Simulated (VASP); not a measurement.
# Quasiparticle energies of BN in VASP, part 4 of 8

Aim: the quasiparticle gap of BN, and what it costs to get it. The cell has space group Fmm2, a computed entry that need not be the common form of this compound. The start is a computed cell from the Materials Project.

VASP 6.6.1, plane waves and PAW; the level of theory is named at each step.

So far, quasiparticle gap on the mesh (eV): step 4 (evGW0) 5.71. Also gap on the k-mesh (eV): step 3 (empty bands, functional LDA) 3.65.

## (5) evGW

This step: evGW on LDA; plane waves and PAW (N_GW, B_GW) (VASP 6.6.1).

The levels are updated in both G and W; wider gaps weaken the screening and open the gap further.

File INCAR:

```
SYSTEM = BN
PREC = Accurate
ENCUT = 450
ISMEAR = 0
SIGMA = 0.01
LREAL = .FALSE.
GGA = CA
NBANDS = 104
ALGO = EVGW
NELMGW = 4
ENCUTGW = 180
NOMEGA = 48
PRECFOCK = Fast
NBANDSGW = 12
LWAVE = .FALSE.
LCHARG = .FALSE.
```

File POSCAR:

```
BN
1.0
    0.0000000000      3.4953158300      2.1660912400
    1.2516321000      0.0000000000      2.1660912400
    1.2516321000      3.4953158300      0.0000000000
N B
1 1
Direct
    0.6666513400      0.6666513400      0.3333486600
    0.0000486500      0.0000486500      0.9999513500
```

File KPOINTS:

```
Automatic mesh
0
Gamma
6 6 6
0 0 0
```

PAW data sets: N_GW and B_GW (LDA family, release 64).

On the command line:

```bash
> mpirun -np 4 vasp_std
```

The log of the run:

```text
[banner, memory and clock lines left out]
running    4 mpi-ranks, on    1 nodes
 distrk:  each k-point on    4 cores,    1 groups
 distr:  one band on    1 cores,    4 groups

 POSCAR found type information on POSCAR N B
 POSCAR found :  2 types and       2 ions
 [... a notice as in an earlier step ...]

 LDA part: xc-table for (Slater(with rela. corr.)+CA(PZ))
 , standard interpolation
 found WAVECAR, reading the header
 POSCAR, INCAR and KPOINTS ok, starting setup
 FFT: planning ... GRIDC
 FFT: planning ... GRID_SOFT
 FFT: planning ... GRID
 reading WAVECAR
 the WAVECAR file was read successfully
 initial charge from wavefunction
 available memory per node:     91.64 GB, setting MAXMEM to     93839

 The Fermi energy was updated, please check that it is located mid-gap
 values below the HOMO (VB) or above the LUMO (CB) will cause erroneous energies
 E-fermi :   3.7197

 calculate exact exchange contribution
 the WAVEDER file was read successfully
energies w=
    0.000    0.000    0.935    0.000    1.867    0.000    2.791    0.000
    3.704    0.000    4.605    0.000    5.491    0.000    6.361    0.000
    7.214    0.000    8.052    0.000    8.875    0.000    9.685    0.000
   10.483    0.000   11.272    0.000   12.053    0.000   12.830    0.000
   13.606    0.000   14.383    0.000   15.165    0.000   15.956    0.000
   16.760    0.000   17.581    0.000   18.423    0.000   19.293    0.000
   20.196    0.000   21.139    0.000   22.130    0.000   23.179    0.000
   24.297    0.000   25.496    0.000   26.794    0.000   28.208    0.000
   29.765    0.000   31.493    0.000   33.434    0.000   35.637    0.000
   38.168    0.000   41.118    0.000   44.610    0.000   48.820    0.000
   54.004    0.000   60.551    0.000   69.086    0.000   80.671    0.000
   97.274    0.000  122.994    0.000  168.027    0.000  266.704    0.000
 responsefunction array rank=     112
 LDA part: xc-table for (Slater(with rela. corr.)+CA(PZ))
 , standard interpolation

 min. memory requirement per mpi rank    194.3 MB, per node    777.3 MB

 allocating  12 responsefunctions rank=   112
 shmem allocating  48 responsefunctions rank=   112
 response function shared by NCSHMEM nodes    1
 Doing           12  frequencies on each core in blocks of           48
NQ=   1    0.0000    0.0000    0.0000,
|.........|.........|.........|.........|.........|.........|.........|.........
 performed        287000 updates of chi_q(r,r)
 total number of BLAS operations         27.34 Gflops
NQ=   2    0.1667    0.0000   -0.0000,
|.........|.........|.........|.........|.........|.........|.........|.........
 performed        998000 updates of chi_q(r,r)
 total number of BLAS operations         87.76 Gflops
NQ=   3    0.3333    0.0000    0.0000,
|.........|.........|.........|.........|.........|.........|.........|.........
 performed       1709000 updates of chi_q(r,r)
 total number of BLAS operations        148.18 Gflops
NQ=   4    0.5000    0.0000    0.0000,
|.........|.........|.........|.........|.........|.........|.........|.........
 performed       2201000 updates of chi_q(r,r)
 total number of BLAS operations        190.78 Gflops
NQ=   5    0.1667    0.1667    0.0000,
|.........|.........|.........|.........|.........|.........|.........|.........
 performed       2561000 updates of chi_q(r,r)
 total number of BLAS operations        221.33 Gflops
NQ=   6    0.3333    0.1667    0.0000,
|.........|.........|.........|.........|.........|.........|.........|.........
 performed       3272000 updates of chi_q(r,r)
 total number of BLAS operations        282.94 Gflops
NQ=   7    0.5000    0.1667    0.0000,
|.........|.........|.........|.........|.........|.........|.........|.........
 performed       3983000 updates of chi_q(r,r)
 total number of BLAS operations        342.19 Gflops
NQ=   8   -0.3333    0.1667    0.0000,
|.........|.........|.........|.........|.........|.........|.........|.........
 performed       4694000 updates of chi_q(r,r)
 total number of BLAS operations        402.62 Gflops
NQ=   9   -0.1667    0.1667    0.0000,
|.........|.........|.........|.........|.........|.........|.........|.........
 performed       5216000 updates of chi_q(r,r)
 total number of BLAS operations        445.24 Gflops
NQ=  10    0.3333    0.3333    0.0000,
|.........|.........|.........|.........|.........|.........|.........|.........
 performed       5576000 updates of chi_q(r,r)
 total number of BLAS operations        476.99 Gflops
NQ=  11    0.5000    0.3333    0.0000,
|.........|.........|.........|.........|.........|.........|.........|.........
 performed       6287000 updates of chi_q(r,r)
 total number of BLAS operations        536.24 Gflops
NQ=  12   -0.3333    0.3333    0.0000,
|.........|.........|.........|.........|.........|.........|.........|.........
 performed       6809000 updates of chi_q(r,r)
 total number of BLAS operations        582.30 Gflops
NQ=  13    0.5000    0.5000    0.0000,
|.........|.........|.........|.........|.........|.........|.........|.........
 performed       7096000 updates of chi_q(r,r)
 total number of BLAS operations        607.19 Gflops
NQ=  14    0.1667    0.0000    0.1667,
|.........|.........|.........|.........|.........|.........|.........|.........
 performed       7488000 updates of chi_q(r,r)
 total number of BLAS operations        640.50 Gflops
NQ=  15    0.3333   -0.0000    0.1667,
|.........|.........|.........|.........|.........|.........|.........|.........
 performed       8199000 updates of chi_q(r,r)
 total number of BLAS operations        704.49 Gflops
NQ=  16    0.5000    0.0000    0.1667,
|.........|.........|.........|.........|.........|.........|.........|.........
 performed       8910000 updates of chi_q(r,r)
 total number of BLAS operations        767.29 Gflops
NQ=  17   -0.3333    0.0000    0.1667,
|.........|.........|.........|.........|.........|.........|.........|.........
 performed       9621000 updates of chi_q(r,r)
 total number of BLAS operations        832.49 Gflops
NQ=  18   -0.1667    0.0000    0.1667,
|.........|.........|.........|.........|.........|.........|.........|.........
 performed      10108000 updates of chi_q(r,r)
 total number of BLAS operations        876.30 Gflops
NQ=  19    0.0000    0.1667    0.1667,
|.........|.........|.........|.........|.........|.........|.........|.........
 performed      10490000 updates of chi_q(r,r)
 total number of BLAS operations        908.76 Gflops
NQ=  20    0.3333    0.1667    0.1667,
|.........|.........|.........|.........|.........|.........|.........|.........
 performed      11007000 updates of chi_q(r,r)
 total number of BLAS operations        952.66 Gflops
[...]
total number of BLAS operations        476.99 Gflops
NQ=  11    0.5000    0.3333    0.0000,
|.........|.........|.........|.........|.........|.........|.........|.........
 performed       6287000 updates of chi_q(r,r)
 total number of BLAS operations        536.24 Gflops
NQ=  12   -0.3333    0.3333    0.0000,
|.........|.........|.........|.........|.........|.........|.........|.........
 performed       6809000 updates of chi_q(r,r)
 total number of BLAS operations        582.30 Gflops
NQ=  13    0.5000    0.5000    0.0000,
|.........|.........|.........|.........|.........|.........|.........|.........
 performed       7096000 updates of chi_q(r,r)
 total number of BLAS operations        607.19 Gflops
NQ=  14    0.1667    0.0000    0.1667,
|.........|.........|.........|.........|.........|.........|.........|.........
 performed       7488000 updates of chi_q(r,r)
 total number of BLAS operations        640.50 Gflops
NQ=  15    0.3333   -0.0000    0.1667,
|.........|.........|.........|.........|.........|.........|.........|.........
 performed       8199000 updates of chi_q(r,r)
 total number of BLAS operations        704.49 Gflops
NQ=  16    0.5000    0.0000    0.1667,
|.........|.........|.........|.........|.........|.........|.........|.........
 performed       8910000 updates of chi_q(r,r)
 total number of BLAS operations        767.29 Gflops
NQ=  17   -0.3333    0.0000    0.1667,
|.........|.........|.........|.........|.........|.........|.........|.........
 performed       9621000 updates of chi_q(r,r)
 total number of BLAS operations        832.49 Gflops
NQ=  18   -0.1667    0.0000    0.1667,
|.........|.........|.........|.........|.........|.........|.........|.........
 performed      10108000 updates of chi_q(r,r)
 total number of BLAS operations        876.30 Gflops
NQ=  19    0.0000    0.1667    0.1667,
|.........|.........|.........|.........|.........|.........|.........|.........
 performed      10490000 updates of chi_q(r,r)
 total number of BLAS operations        908.76 Gflops
NQ=  20    0.3333    0.1667    0.1667,
|.........|.........|.........|.........|.........|.........|.........|.........
 performed      11007000 updates of chi_q(r,r)
 total number of BLAS operations        952.66 Gflops
NQ=  21    0.5000    0.1667    0.1667,
|.........|.........|.........|.........|.........|.........|.........|.........
 performed      11718000 updates of chi_q(r,r)
 total number of BLAS operations       1014.26 Gflops
NQ=  22   -0.3333    0.1667    0.1667,
|.........|.........|.........|.........|.........|.........|.........|.........
 performed      12429000 updates of chi_q(r,r)
 total number of BLAS operations       1078.25 Gflops
NQ=  23   -0.1667    0.1667    0.1667,
|.........|.........|.........|.........|.........|.........|.........|.........
 performed      13140000 updates of chi_q(r,r)
 total number of BLAS operations       1138.68 Gflops
NQ=  24    0.5000    0.3333    0.1667,
|.........|.........|.........|.........|.........|.........|.........|.........
 performed      13657000 updates of chi_q(r,r)
 total number of BLAS operations       1181.73 Gflops
NQ=  25   -0.3333    0.3333    0.1667,
|.........|.........|.........|.........|.........|.........|.........|.........
 performed      14368000 updates of chi_q(r,r)
 total number of BLAS operations       1242.15 Gflops
NQ=  26   -0.1667    0.3333    0.1667,
|.........|.........|.........|.........|.........|.........|.........|.........
 performed      14890000 updates of chi_q(r,r)
 total number of BLAS operations       1290.88 Gflops
NQ=  27    0.3333    0.5000    0.1667,
|.........|.........|.........|.........|.........|.........|.........|.........
 performed      15377000 updates of chi_q(r,r)
 total number of BLAS operations       1330.65 Gflops
NQ=  28   -0.3333    0.5000    0.1667,
|.........|.........|.........|.........|.........|.........|.........|.........
 performed      15769000 updates of chi_q(r,r)
 total number of BLAS operations       1364.61 Gflops
NQ=  29    0.3333   -0.3333    0.1667,
|.........|.........|.........|.........|.........|.........|.........|.........
 performed      16480000 updates of chi_q(r,r)
 total number of BLAS operations       1428.60 Gflops
NQ=  30    0.5000   -0.3333    0.1667,
|.........|.........|.........|.........|.........|.........|.........|.........
 performed      16862000 updates of chi_q(r,r)
 total number of BLAS operations       1457.99 Gflops
NQ=  31    0.3333   -0.1667    0.1667,
|.........|.........|.........|.........|.........|.........|.........|.........
 performed      17384000 updates of chi_q(r,r)
 total number of BLAS operations       1503.18 Gflops
NQ=  32    0.3333    0.0000    0.3333,
|.........|.........|.........|.........|.........|.........|.........|.........
 performed      17776000 updates of chi_q(r,r)
 total number of BLAS operations       1537.13 Gflops
NQ=  33    0.5000   -0.0000    0.3333,
|.........|.........|.........|.........|.........|.........|.........|.........
 performed      18487000 updates of chi_q(r,r)
 total number of BLAS operations       1597.56 Gflops
NQ=  34   -0.3333    0.0000    0.3333,
|.........|.........|.........|.........|.........|.........|.........|.........
 performed      18974000 updates of chi_q(r,r)
 total number of BLAS operations       1638.92 Gflops
NQ=  35    0.5000    0.1667    0.3333,
|.........|.........|.........|.........|.........|.........|.........|.........
 performed      19491000 updates of chi_q(r,r)
 total number of BLAS operations       1684.54 Gflops
NQ=  36   -0.3333    0.1667    0.3333,
|.........|.........|.........|.........|.........|.........|.........|.........
 performed      20202000 updates of chi_q(r,r)
 total number of BLAS operations       1744.96 Gflops
NQ=  37   -0.1667    0.1667    0.3333,
|.........|.........|.........|.........|.........|.........|.........|.........
 performed      20689000 updates of chi_q(r,r)
 total number of BLAS operations       1788.76 Gflops
NQ=  38    0.0000    0.3333    0.3333,
|.........|.........|.........|.........|.........|.........|.........|.........
 performed      21071000 updates of chi_q(r,r)
 total number of BLAS operations       1821.22 Gflops
NQ=  39   -0.3333    0.3333    0.3333,
|.........|.........|.........|.........|.........|.........|.........|.........
 performed      21588000 updates of chi_q(r,r)
 total number of BLAS operations       1866.84 Gflops
NQ=  40   -0.1667    0.3333    0.3333,
|.........|.........|.........|.........|.........|.........|.........|.........
 performed      22299000 updates of chi_q(r,r)
 total number of BLAS operations       1932.05 Gflops
NQ=  41   -0.1667    0.5000    0.3333,
|.........|.........|.........|.........|.........|.........|.........|.........
 performed      22691000 updates of chi_q(r,r)
 total number of BLAS operations       1970.04 Gflops
NQ=  42    0.5000   -0.1667    0.3333,
|.........|.........|.........|.........|.........|.........|.........|.........
 performed      23073000 updates of chi_q(r,r)
 total number of BLAS operations       2003.13 Gflops
NQ=  43    0.5000    0.0000    0.5000,
|.........|.........|.........|.........|.........|.........|.........|.........
 performed      23360000 updates of chi_q(r,r)
 total number of BLAS operations       2028.02 Gflops
NQ=  44   -0.3333    0.1667    0.5000,
|.........|.........|.........|.........|.........|.........|.........|.........
 performed      23720000 updates of chi_q(r,r)
 total number of BLAS operations       2060.38 Gflops
NQ=  45   -0.1667    0.3333    0.5000,
|.........|.........|.........|.........|.........|.........|.........|.........
 performed      24080000 updates of chi_q(r,r)
 total number of BLAS operations       2091.53 Gflops
NQ=  46    0.0000    0.5000    0.5000,
|.........|.........|.........|.........|.........|.........|.........|.........
 performed      24367000 updates of chi_q(r,r)
 total number of BLAS operations       2117.38 Gflops
 resolving degeneracies of screened two electron integrals

 calculate QP shifts <psi_nk| G(iteration)W_0 |psi_nk>: iteration 4
 entering main loop
```

Run time: 9.9 min. Hardware: 4 MPI ranks of Intel Xeon 6975P-C (Granite Rapids), shared host; peak memory 0.87 GiB; 39 min of CPU time.

## Going back to the frequency grid

The main run discussed here is shown in an earlier part, not in this one.

VASP gave no warning about it, but the frequency grid of the run of evGW0 on LDA for BN with 104 bands and a gap of 5.713 eV is coarse. NOMEGA = 48 has to cover frequencies up to 267 eV, and near 10 eV its points are 0.80 eV apart. Unless CSHIFT is set, fewer frequencies also mean a wider broadening of the response, and a wide broadening shifts the quasiparticle levels.

The rerun takes more frequencies, sets the end of the grid's dense part (OMEGAMAX), and fixes CSHIFT so that grid and broadening can be tested one at a time. After a fresh ground state and empty bands, the GW step runs with these changes:

```diff
-NOMEGA = 48
+NOMEGA = 384
+MAXMEM = 1400
+OMEGAMAX = 30
+CSHIFT = 0.2
```

MAXMEM only caps each rank's memory. One finer run alone wouldn't show convergence, so it is part of a series:

| run | NOMEGA | OMEGAMAX (eV) | CSHIFT (eV) | spacing near 10 eV (eV) | gap (eV) | wall time |
| --- | --- | --- | --- | --- | --- | --- |
| first run | 48 | default | default | 0.80 | 5.713 | 8.4 min |
| the same again | 48 | default | default | 0.80 | 5.712 | 8.5 min |
| test | 192 | 30 | 0.4 | 0.30 | 5.700 | 10 min |
| test | 192 | 30 | 0.2 | 0.30 | 5.682 | 10 min |
| rerun | 384 | 30 | 0.2 | 0.15 | 5.683 | 11 min |

Doubling the grid from 192 to 384 points moves the gap by 1 meV. Halving the broadening from 0.4 to 0.2 eV moves it by 18 meV. So the frequency integration is now good to about 0.02 eV. The first run was on 4 MPI ranks of Intel Xeon 6975P-C (Granite Rapids), shared host. The new runs used another build of VASP 6.6.1, on 8 MPI ranks of AMD EPYC (Zen 3) in a virtual machine, shared host.

Each of these GW runs was repeated in this way:

| run | first gap (eV) | rerun (eV) | change (eV) | direct gap (eV) | NOMEGA | last doubling (eV) | wall time, on various hosts |
| --- | --- | --- | --- | --- | --- | --- | --- |
| evGW0 on LDA | 5.713 | 5.683 | -0.030 | 6.671 → 6.642 | 48 → 384 | +0.001 | 8.4 min (4 ranks) → 11 min (8 ranks) |
| evGW on LDA (step 5) | 6.210 | 6.194 | -0.016 | 7.211 → 7.197 | 48 → 384 | -0.001 | 9.9 min (4 ranks) → 9 min (8 ranks) |

The gaps move by -0.030 to -0.016 eV. The reruns' values replace the first ones, but for the doubts below. Anything else that rests on VASP's first quasiparticle levels still carries the first grid's error. The reruns keep the bands, response cutoff and k mesh of the first, so they say nothing about convergence in those.

- EvGW on LDA (step 5). The last of its 4 passes still moves the gap by 0.05 eV, so it hasn't reached self-consistency.

(Continued in part 5 of 8.)

[Lines on the potential files, build, host, timing and source positions are cut from VASP's logs without a mark.]

[Logs are printed without paths, hosts, clocks, repeated set-up lines and the standing remarks that a program may print on its own settings, such as how far it seeks lower states.]

[Hosts, paths, dates, database ids (printed as entryN), source tags and the programs' standing remarks are cut or masked in the printed files.]

[Pressures printed for these runs are not shown converged in the cutoff: they can be off by several GPa and have the wrong sign.]

[In band tables of VASP the shares of atoms and orbitals are scaled to a sum of 1 inside the atoms' spheres.]
